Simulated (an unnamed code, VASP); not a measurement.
# NaMgF3: VASP beside the unnamed code

Aim: how closely do two programs agree when they are given the same cell, functional and k mesh? The cell is taken from a series of runs on this material, whose earlier steps may have relaxed, scaled, displaced or heated it; both programs get it as it stands.

Main program and level: unnamed code; plane waves, with VASP 6.6.1 beside it; G0W0 gap at LDA.

### 1. Set-up

Symmetry: Pm-3m, No. 221, cubic system. The conventional cell has a = 3.951 Å, b = 3.951 Å, c = 3.951 Å, α = 90.00°, β = 90.00°, γ = 90.00°. Nearest to Na lie 12 F at 2.79 Å. Mg has 6 F at 1.98 Å nearest. F has 2 Mg at 1.98 Å and 4 Na at 2.79 Å nearest. Farther neighbours and most contacts between anions are not listed.

### 2. The unnamed code: G0W0 gap, LDA

The unnamed code runs on its default PAW (the set named soft_2) files.

Quasiparticle shifts depend on high empty states and on the cores, so they are the hardest test of two PAW sets.

input.yaml

```yaml
crystal:
  lattice:
    - [3.950839, 0.0, 0.0]
    - [0.0, 3.950839, 0.0]
    - [0.0, 0.0, 3.950839]
  atoms:
    - { symbol: Na, position: [0.0, 0.0, 0.0] }
    - { symbol: Mg, position: [0.5, 0.5, 0.5] }
    - { symbol: F, position: [0.5, 0.5, 0.0] }
    - { symbol: F, position: [0.5, 0.0, 0.5] }
    - { symbol: F, position: [0.0, 0.5, 0.5] }
kpoints:
  mp_grid: { grid: [2, 2, 2] }
hamiltonian:
  xc: lda
scf:
  occupations: { method: fixed }
gw:
  n_empty_bands: 40
  ecut_chi: 114.29
  qp_bands: [v2, c2]
  qp_kpoints: [[0.5, 0.5, 0.5], [0.0, 0.0, 0.0]]
  screening: { model: contour_deformation }
```

Started as:

```sh
$ dft run input.yaml --threads 1 --pin off --max-ram 1382MiB --backend cpu --events-out ev --progress --plain --runs-dir out
```

Numbers of over 12 decimals in the logs are rounded to 6 here.

What it wrote:

```text
Engine: dft, aarch64-unknown-linux-gnu
Pseudopotentials: kind: paw
Pseudopotential: Na, paw, valence charge 9, recommended cutoff 420 eV (normal), Na.paw
Pseudopotential: Mg, paw, valence charge 10, recommended cutoff 420 eV (normal), Mg.paw
Pseudopotential: F, paw, valence charge 7, recommended cutoff 420 eV (normal), F.paw
[... 3 lines left out ...]
Crystal: 5 atoms, lattice volume = 61.669 Å³
Basis set: ecut = 420 eV, 1213 PW (Γ)
Bands: 25, of which v1, the nominal top of the filled ones, is band 20 counted from 1 (19 counted from 0)
Symmetry: 48 space group operations
Space group: Pm-3m (ITA 221), of the structure as read, at distance tolerance 4.0e-5 Å
k-points: 4 of 8
Non-local potential: Na, projectors of the file, l = 0: 3, l = 1: 2, l = 2: 1
Non-local potential: Mg, projectors of the file, l = 0: 3, l = 1: 2, l = 2: 1
Non-local potential: F, projectors of the file, l = 0: 2, l = 1: 2, l = 2: 1
PAW form: soft (Blöchl's): semilocal exchange-correlation on the pseudo side does not see the compensation charge
PAW frozen core: Na, regenerated for the run's functional, and the local potential with it (the file was generated under x = pbe(κ = 0.804, μ = 0.219515), c = pbe(β = 0.066725))
PAW frozen core: Mg, regenerated for the run's functional, and the local potential with it (the file was generated under x = pbe(κ = 0.804, μ = 0.219515), c = pbe(β = 0.066725))
PAW frozen core: F, regenerated for the run's functional, and the local potential with it (the file was generated under x = pbe(κ = 0.804, μ = 0.219515), c = pbe(β = 0.066725))
PAW one-centre angular grid: Na, 110 points (default); XC on 64 Gauss nodes
PAW one-centre angular grid: Mg, 110 points (default); XC on 64 Gauss nodes
PAW one-centre angular grid: F, 110 points (default); XC on 64 Gauss nodes
Initial density: superposition of atomic densities (neutral atoms: chi_scale 0, normalization atom), corrected by the library's trained network
Initial wavefunctions: pseudopotential atomic-orbital guess
Functional: x = slater, c = lda
SCF iter   1: F=—  HF=-5757.213330 eV  |F-HF|=—  |Δ(HF+E_count)|=         —  Δρ=1.92e-2  dr2=1.58e-1  ethr=1.77e-3  ⟨swp⟩=4.8  Hψ=397  notcnv=0  defer=6
preconditioner: auto → Resta (q_TF=auto, 2.538 Å⁻¹)  ε∞=2.6  [insulator: Δε(μ)=5.343 eV  Ē_g=20.526 eV  n_scr=18 (ndim 8)  ℏωp=25.9 eV  f_vac=0.129  ε∞_Penn≈2.6]
SCF iter   2: F=—  HF=-5757.161342 eV  |F-HF|=—  |Δ(HF+E_count)|=   5.20e-2  Δρ=5.15e-3  dr2=4.38e-3  ethr=3.95e-4  ⟨swp⟩=2.0  Hψ=179  notcnv=0  defer=9
SCF iter   3: F=—  HF=-5757.159301 eV  |F-HF|=—  |Δ(HF+E_count)|=   2.04e-3  Δρ=1.78e-3  dr2=1.11e-3  ethr=1.10e-5  ⟨swp⟩=2.0  Hψ=179  notcnv=0  defer=9
SCF iter   4: F=—  HF=-5757.158978 eV  |F-HF|=—  |Δ(HF+E_count)|=   3.22e-4  Δρ=7.51e-4  dr2=1.82e-4  ethr=2.78e-6  ⟨swp⟩=1.0  Hψ=96  notcnv=0  defer=5
SCF iter   5: F=—  HF=-5757.158906 eV  |F-HF|=—  |Δ(HF+E_count)|=   7.19e-5  Δρ=1.32e-4  dr2=6.85e-6  ethr=4.55e-7  ⟨swp⟩=2.5  Hψ=150  notcnv=0  defer=4
SCF iter   6: F=—  HF=-5757.158905 eV  |F-HF|=—  |Δ(HF+E_count)|=   1.61e-6  Δρ=1.98e-5  dr2=1.99e-7  ethr=1.71e-8  ⟨swp⟩=2.5  Hψ=155  notcnv=0  defer=4
SCF iter   7: F=-5757.158905 eV  HF=-5757.158905 eV  |F-HF|=3.90e-9  |Δ(HF+E_count)|=   2.30e-8  Δρ=3.29e-6  dr2=8.16e-9  ethr=2.50e-10  ⟨swp⟩=6.8  Hψ=334  notcnv=0
SCF 1 converged in 7 iterations: F = -5757.158905 eV  dr2 = 8.16e-9
  greatest PAW one-centre occupation: 1.000 electrons in one spin orbital (limit 2), on the Mg atom at site 1 (counted from 0), in its partial waves of l = 1
NSCF: frozen V_eff on 4 k-points
G₀W₀ screening: q 1/4
[... further progress lines ...]
SCF converged after 7 iterations
Free energy (F): -5757.158905 eV
Harris-Foulkes:  -5757.158905 eV  (|F-HF|=3.90e-9)
Internal energy: -5757.158905 eV  (E = F + TS)
E sigma→0 (E₀):  -5757.158905 eV
Fermi energy:    1.124104 eV
--- Per-component energies (eV) ---
  E_band       = -675.062233
  E_kinetic    = 815.426464
  E_local      = -4503.629403  (includes V_loc(G=0)·N_el)
  E_nonlocal   = 439.368178
  E_hartree    = 1617.747110
  E_xc         = -302.442663
  E_vxc        = -391.989591  (∫ρ·V_xc dr)
  E_paw        = -1078.475533  (= ΣΔE_a)
  E_vpaw       = -269.740482  (= ΣTr[D̂ρ^β])
  E_aug_tail   = 0.006049  (compensation charges beyond the density's cutoff)
  E_ewald      = -2745.790231
  E_core_change = 0.631125  (= ΣΔE_core)
  E_smearing   = -0.000000  (= −TS)
  E_closure    = 0.000000  (closes the sum)
  Σ components = -5757.158905   (vs F -5757.158905, Δ=0.00e0)
--- Band table (eV) ---
  k-point 0: bands = [... 16 lower, 0.4757, 0.6727, 0.6727, 0.6727, 6.7474, 13.9876, 14.2376, 14.2376, ... 1 higher]
  k-point 1: bands = [... 16 lower, 0.0770, 0.2701, 0.6003, 0.6003, 9.6933, 10.0921, 15.5453, 15.5453, ... 1 higher]
  k-point 2: bands = [... 16 lower, -0.0577, 0.0890, 0.0890, 1.1134, 11.2546, 11.8633, 11.8633, 13.7569, ... 1 higher]
  k-point 3: bands = [... 16 lower, -0.0480, 1.1241, 1.1241, 1.1241, 11.0511, 13.5744, 13.5744, 13.5744, ... 1 higher]
--- G₀W₀: contour deformation, 5 samples at zero and on the imaginary axis and 1 off it, 8 q-points, 40 empty bands' worth ---
  eigenvalues of the whole cell's RPA ε∞ on this k-mesh (on a slab, of 1 + 4πα/V) = 1.9539, 1.9539, 1.9539; static W/v taken at q = 0 is 0.511808
  bands read: the sum over 60 bands ends inside a degenerate multiplet in 2 slots, whose members it reads at an even weight; the widest, k=0: bands 59 to 61 (counted from 1) at 2/3 each
    ik  band        ε_KS         Σx   Σc(E_QP)       V_xc       Z   E_QP_lin       E_QP  E_QP is
     0    19      0.6727   -31.6899     5.7008   -23.9421  0.7970    -1.4248    -1.3742  root
     0    20      0.6727   -31.6899     5.7008   -23.9421  0.7970    -1.4248    -1.3742  root
     0    21      6.7474    -5.8799    -2.8205   -10.9261  0.8832     9.0113     8.9731  root
     0    22     13.9876    -6.4223    -3.4916   -12.9728  0.8748    17.1447    17.0465  root
     3    19      1.1241   -32.0708     5.7752   -24.2933  0.7954    -0.9262    -0.8782  root
     3    20      1.1241   -32.0708     5.7752   -24.2933  0.7954    -0.9262    -0.8782  root
     3    21     11.0511    -3.4002    -3.0512    -8.8442  0.8852    13.4961    13.4438  root
     3    22     13.5744    -5.3535    -3.2961   -11.3275  0.8735    16.3246    16.2524  root
```

Run time: 2.1 s. Hardware: 1 thread of Arm Neoverse V2, shared host; peak memory 0.27 GiB.

Reading the cycles: dr2 is the Hartree energy of the density residual (eV), the measure of convergence; HF is the Harris–Foulkes estimate of the energy, which meets the free energy F at convergence.

### 3. VASP: G0W0 gap, LDA

The same cell, functional (in two slightly different forms) and mesh now go to VASP, with its own data sets.

Lines of VASP's logs that name or quote its potential files are left out.

The run reads the wave functions of an earlier VASP run, which isn't shown here.

INCAR

```
SYSTEM = NaMgF3
PREC = Accurate
ENCUT = 520
ISMEAR = 0
SIGMA = 0.01
LREAL = .FALSE.
GGA = CA
NBANDS = 60
ALGO = EVGW0
NELMGW = 1
ENCUTGW = 114.29
NOMEGA = 64
PRECFOCK = Fast
NBANDSGW = 28
LWAVE = .FALSE.
LCHARG = .FALSE.
```

POSCAR

```
NaMgF3
1.0
    3.9508390000      0.0000000000      0.0000000000
    0.0000000000      3.9508390000      0.0000000000
    0.0000000000      0.0000000000      3.9508390000
Na Mg F
1 1 3
Direct
    0.0000000000      0.0000000000      0.0000000000
    0.5000000000      0.5000000000      0.5000000000
    0.5000000000      0.5000000000      0.0000000000
    0.5000000000      0.0000000000      0.5000000000
    0.0000000000      0.5000000000      0.5000000000
```

KPOINTS

```
Automatic mesh
0
Gamma
2 2 2
0 0 0
```

The projector-augmented-wave data sets are Na_sv_GW, Mg_sv_GW and F_GW (LDA family, release 64).

Started as:

```sh
$ export OMP_NUM_THREADS=4
$ mpirun -np 1 vasp_std
```

What it wrote:

```text
[banner, memory and clock lines left out]
running    1 mpi-ranks, on    1 nodes
 distrk:  each k-point on    1 cores,    1 groups
 distr:  one band on    1 cores,    1 groups
 Offloading initialized ...    1 GPUs detected
 POSCAR found type information on POSCAR NaMgF
 POSCAR found :  3 types and       5 ions
|                                                                             |
|           W    W    AA    RRRRR   N    N  II  N    N   GGGG   !!!           |
|           W    W   A  A   R    R  NN   N  II  NN   N  G    G  !!!           |
|           W    W  A    A  R    R  N N  N  II  N N  N  G       !!!           |
|           W WW W  AAAAAA  RRRRR   N  N N  II  N  N N  G  GGG   !            |
|           WW  WW  A    A  R   R   N   NN  II  N   NN  G    G                |
|           W    W  A    A  R    R  N    N  II  N    N   GGGG   !!!           |
|                                                                             |
|     The default for ENCUTGWSOFT is different in this version of VASP.       |
|     please manually set ENCUTGWSOFT =114.29 in the INCAR file.              |
|                                                                             |

 LDA part: xc-table for (Slater(with rela. corr.)+CA(PZ))
 , standard interpolation
 found WAVECAR, reading the header
 POSCAR, INCAR and KPOINTS ok, starting setup
 FFT: planning ... GRIDC
 FFT: planning ... GRID_SOFT
 FFT: planning ... GRID
 reading WAVECAR
 the WAVECAR file was read successfully
 initial charge from wavefunction

 The Fermi energy was updated, please check that it is located mid-gap
 values below the HOMO (VB) or above the LUMO (CB) will cause erroneous energies
 E-fermi :   1.3495

 calculate exact exchange contribution
 the WAVEDER file was read successfully
energies w=
    0.000    0.000    1.648    0.000    3.292    0.000    4.931    0.000
    6.560    0.000    8.178    0.000    9.783    0.000   11.371    0.000
   12.943    0.000   14.496    0.000   16.031    0.000   17.546    0.000
[... 10 lines left out ...]
   93.448    0.000   97.837    0.000  102.691    0.000  108.094    0.000
  114.153    0.000  121.003    0.000  128.818    0.000  137.822    0.000
  148.316    0.000  160.708    0.000  175.563    0.000  193.694    0.000
 responsefunction array rank=     174
 LDA part: xc-table for (Slater(with rela. corr.)+CA(PZ))
 , standard interpolation

 allocating  64 responsefunctions rank=   174
 shmem allocating  64 responsefunctions rank=   174
 response function shared by NCSHMEM nodes    1
 Doing            64  frequencies on each core in blocks of            64
NQ=   1    0.0000    0.0000    0.0000,
|.........|.........|.........|.........|.........|.........|.........|.........
 performed         26000 updates of chi_q(r,r)
[... 10 lines left out ...]
|.........|.........|.........|.........|.........|.........|.........|.........
 performed        130000 updates of chi_q(r,r)
 total number of BLAS operations         30.08 Gflops
 resolving degeneracies of screened two electron integrals

 calculate QP shifts <psi_nk| G(iteration)W_0 |psi_nk>: iteration 1
 entering main loop
```

Parts of OUTCAR (step 3):

```text
ion  position               nearest neighbor table
   1  0.000  0.000  0.000-
   2  0.500  0.500  0.500-   3 1.98   4 1.98   5 1.98   3 1.98   4 1.98   5 1.98
   3  0.500  0.500  0.000-   2 1.98   2 1.98
   4  0.500  0.000  0.500-   2 1.98   2 1.98
   5  0.000  0.500  0.500-   2 1.98   2 1.98

  LATTYP: Found a simple cubic cell.
 ALAT       =     3.9508390000

 Subroutine GETGRP returns: Found 48 space group operations
 (whereof 48 operations were pure point group operations)

The static configuration has the point symmetry O_h .

 Found      4 irreducible k-points:

   k-points           NKPTS =      4   k-points in BZ     NKDIM =      8   number of bands    NBANDS=     60

   dimension x,y,z NGX =    30 NGY =   30 NGZ =   30
   dimension x,y,z NGXF=    60 NGYF=   60 NGZF=   60

   ENCUT  =  520.0 eV  38.22 Ry    6.18 a.u.   7.35  7.35  7.35*2*pi/ulx,y,z

   NELECT =      40.0000    total number of electrons

  energy-cutoff  :      520.00
  volume of cell :       61.67
      direct lattice vectors                 reciprocal lattice vectors
     3.950839000  0.000000000  0.000000000     0.253110795  0.000000000  0.000000000
     0.000000000  3.950839000  0.000000000     0.000000000  0.253110795  0.000000000
     0.000000000  0.000000000  3.950839000     0.000000000  0.000000000  0.253110795

 k-points in reciprocal lattice and weights: Automatic mesh
   0.00000000  0.00000000  0.00000000       0.125
   0.50000000  0.00000000  0.00000000       0.375
   0.50000000  0.50000000  0.00000000       0.375
   0.50000000  0.50000000  0.50000000       0.125

 E-fermi :   1.3495

 QP shifts <psi_nk| G(iteration)W_0 |psi_nk>: iteration 1
 for sc-GW calculations column KS-energies equals QP-energies in previous step
 and V_xc(KS)=  KS-energies - (<T + V_ion + V_H > + <T+V_H+V_ion>^1  + <V_x>^1)
 k-point   1 :       0.0000    0.0000    0.0000
  band No.  KS-energies  QP-energies   sigma(KS)   V_xc(KS)     V^pw_x(r,r')   Z            occupation Imag(sigma)
    ...
     17      -2.1046      -4.4027     -24.9150     -22.0078     -30.0102       0.7904       2.0000       0.2926
     18      -1.9083      -4.1311     -25.3845     -22.5906     -30.4141       0.7956       2.0000       0.2785
     19      -1.9083      -4.1311     -25.3845     -22.5906     -30.4141       0.7956       2.0000       0.2785
     20      -1.9083      -4.1311     -25.3845     -22.5906     -30.4141       0.7956       2.0000       0.2785
     21       4.1557       6.4535      -7.4753     -10.0964      -5.0191       0.8767       0.0000      -0.1376
     22      11.4158      14.6184      -8.2945     -11.9952      -5.3945       0.8654       0.0000      -0.1686
     23      11.6397      13.8710      -5.0370      -7.5940      -2.3209       0.8726       0.0000      -0.1781
     24      11.6397      13.8710      -5.0370      -7.5940      -2.3209       0.8726       0.0000      -0.1781
    ...

 k-point   2 :       0.5000    0.0000    0.0000
  band No.  KS-energies  QP-energies   sigma(KS)   V_xc(KS)     V^pw_x(r,r')   Z            occupation Imag(sigma)
    ...
     17      -2.5064      -4.8373     -24.1759     -21.2186     -29.1784       0.7882       2.0000       0.2995
     18      -2.3117      -4.6308     -24.3639     -21.4296     -29.3655       0.7903       2.0000       0.2943
     19      -1.9807      -4.2314     -25.2306     -22.3952     -30.2903       0.7938       2.0000       0.2837
     20      -1.9807      -4.2314     -25.2306     -22.3952     -30.2903       0.7938       2.0000       0.2837
     21       7.1104       9.6747      -9.4272     -12.4119      -7.2879       0.8592       0.0000      -0.1465
     22       7.4949      10.0298      -8.5000     -11.4229      -6.0223       0.8672       0.0000      -0.1520
     23      12.9476      15.7826      -7.3955     -10.6955      -4.7051       0.8591       0.0000      -0.2029
     24      12.9476      15.7826      -7.3955     -10.6955      -4.7051       0.8591       0.0000      -0.2029
    ...

 k-point   3 :       0.5000    0.5000    0.0000
  band No.  KS-energies  QP-energies   sigma(KS)   V_xc(KS)     V^pw_x(r,r')   Z            occupation Imag(sigma)
    ...
     17      -2.6416      -4.8814     -25.2629     -22.4366     -30.2492       0.7925       2.0000       0.2810
     18      -2.4946      -4.8342     -24.2050     -21.2456     -29.2188       0.7906       2.0000       0.2998
     19      -2.4946      -4.8342     -24.2050     -21.2456     -29.2188       0.7906       2.0000       0.2998
     20      -1.4665      -3.6484     -25.6313     -22.8736     -30.7310       0.7912       2.0000       0.2786
     21       8.6763      11.4148      -8.8455     -12.0318      -6.5346       0.8594       0.0000      -0.1656
     22       9.2690      11.9076      -8.8366     -11.9047      -6.4123       0.8600       0.0000      -0.1660
     23       9.2690      11.9076      -8.8366     -11.9047      -6.4123       0.8600       0.0000      -0.1660
     24      11.1751      14.4072     -10.9403     -14.7462      -8.3260       0.8493       0.0000      -0.1820
    ...

 k-point   4 :       0.5000    0.5000    0.5000
  band No.  KS-energies  QP-energies   sigma(KS)   V_xc(KS)     V^pw_x(r,r')   Z            occupation Imag(sigma)
    ...
     17      -2.6327      -4.8786     -25.2881     -22.4614     -30.2802       0.7945       2.0000       0.2811
     18      -1.4566      -3.6401     -25.6591     -22.9038     -30.7657       0.7924       2.0000       0.2787
     19      -1.4566      -3.6401     -25.6591     -22.9038     -30.7657       0.7924       2.0000       0.2787
     20      -1.4566      -3.6401     -25.6591     -22.9038     -30.7657       0.7924       2.0000       0.2787
     21       8.4696      11.0000      -5.5646      -8.4419      -2.9037       0.8794       0.0000      -0.1602
     22      10.9813      13.7575      -7.4679     -10.6686      -4.6772       0.8674       0.0000      -0.1711
     23      10.9813      13.7575      -7.4679     -10.6686      -4.6772       0.8674       0.0000      -0.1711
     24      10.9813      13.7575      -7.4679     -10.6686      -4.6772       0.8674       0.0000      -0.1711
    ...
```

### 4. Comparison

Known differences besides the potentials themselves: the two LDA forms differ slightly; fixed occupations in the unnamed code, narrow Gaussian smearing in VASP; the cutoff is 420 eV in the unnamed code and 520 eV in VASP; VASP's log shows a relativistic correction to its local exchange, the unnamed code's none; the unnamed code integrates over frequency by contour deformation, VASP on a grid of NOMEGA points; the unnamed code's G0W0 levels solve the quasiparticle equation, VASP's are linearised. Total energies have different zeros and are not compared.

Compared:

| quantity | unnamed code | VASP | difference |
| --- | --- | --- | --- |
| G0W0 gap on the mesh (eV) | 9.85 | 10.09 | -0.24 |
| Kohn-Sham gap under it (eV) | 5.62 | 5.61 | +0.01 |

### 5. What came out

* difference in G0W0 gap on the mesh (G0W0 gap, LDA): -0.24 eV

The difference in G0W0 gap on the mesh is -0.24 eV (G0W0 gap, LDA). Part of the difference in the G0W0 gap can come from VASP's linearised levels. How closely two codes agree says nothing of how well the functional describes the real material.

### Correction: the frequency grid was too coarse

VASP gave no warning about it, but the frequency grid of VASP's run of step 3 is coarse. The input set NOMEGA = 64 and nothing else about the grid, which reaches 194 eV with a spacing of 1.59 eV near 10 eV. A coarse grid also brings a wide broadening, because the default CSHIFT goes as OMEGAMAX/NOMEGA, and that shifts the quasiparticle levels.

The rerun takes more frequencies, sets the end of the grid's dense part (OMEGAMAX), and fixes CSHIFT so that grid and broadening can be tested one at a time. After a fresh ground state and empty bands, the GW step runs with these changes:

```diff
-NOMEGA = 64
+NOMEGA = 384
+MAXMEM = 1400
+OMEGAMAX = 30
+CSHIFT = 0.2
```

MAXMEM only caps each rank's memory. Started by `mpirun -np 6 vasp_std`, it gives these band edges in OUTCAR:

```text
 k-point   4 :       0.5000    0.5000    0.5000
  band No.  KS-energies  QP-energies   sigma(KS)   V_xc(KS)     V^pw_x(r,r')   Z            occupation Imag(sigma)
    ...
     20      -1.4566      -3.6085     -25.6171     -22.9038     -30.7657       0.7931       2.0000       0.0452
    ...
 k-point   1 :       0.0000    0.0000    0.0000
  band No.  KS-energies  QP-energies   sigma(KS)   V_xc(KS)     V^pw_x(r,r')   Z            occupation Imag(sigma)
    ...
     21       4.1557       6.4359      -7.5095     -10.0964      -5.0191       0.8815       0.0000      -0.0284
```

All runs of the test:

| run | NOMEGA | OMEGAMAX (eV) | CSHIFT (eV) | spacing near 10 eV (eV) | gap (eV) |
| --- | --- | --- | --- | --- | --- |
| first run | 64 | default | default | 1.59 | 10.094 |
| the same again | 64 | default | default | 1.59 | 10.094 |
| test | 192 | 30 | 0.4 | 0.30 | 10.047 |
| test | 192 | 30 | 0.2 | 0.30 | 10.048 |
| rerun | 384 | 30 | 0.2 | 0.15 | 10.044 |

Doubling the grid from 192 to 384 points moves the gap by 4 meV. Halving the broadening from 0.4 to 0.2 eV moves it by 1 meV. So the frequency integration is now good to about 0.02 eV. The first run was on 1 × NVIDIA H100 80GB HBM3 (shared with other runs) with 1 MPI rank × 4 threads of AMD EPYC 7R13 (Zen 3), shared host. The new runs used another build of VASP 6.6.1, on 6 MPI ranks of AMD EPYC (Zen 4) in a virtual machine, shared host.

The quasiparticle gap on this mesh is 10.04 eV, not 10.09 eV: the first grid put it 0.05 eV too high. The GW correction to the starting gap is +4.43 eV in place of +4.48 eV. The smallest direct gap goes from 10.58 to 10.53 eV. Anything else that rests on VASP's first quasiparticle levels still carries the first grid's error. The reruns keep the bands, response cutoff and k mesh of the first, so they say nothing about convergence in those.

Beside the unnamed code, whose run is unchanged:

| quantity (eV) | unnamed code | VASP, first | VASP, rerun | difference, first | difference, rerun |
| --- | --- | --- | --- | --- | --- |
| G0W0 gap | 9.85 | 10.09 | 10.04 | -0.24 | -0.19 |

The two programs' G0W0 gaps were 0.24 eV apart, and now are 0.19 eV apart. Part of the first difference came from VASP's frequency grid.

[Lines on the potential files, build, host, timing and source positions are cut from VASP's logs without a mark.]

[Logs are printed without paths, hosts, clocks, repeated set-up lines and the standing remarks that a program may print on its own settings, such as how far it seeks lower states.]

[Hosts, paths, dates, database ids (printed as entryN), source tags and the programs' standing remarks are cut or masked in the printed files.]
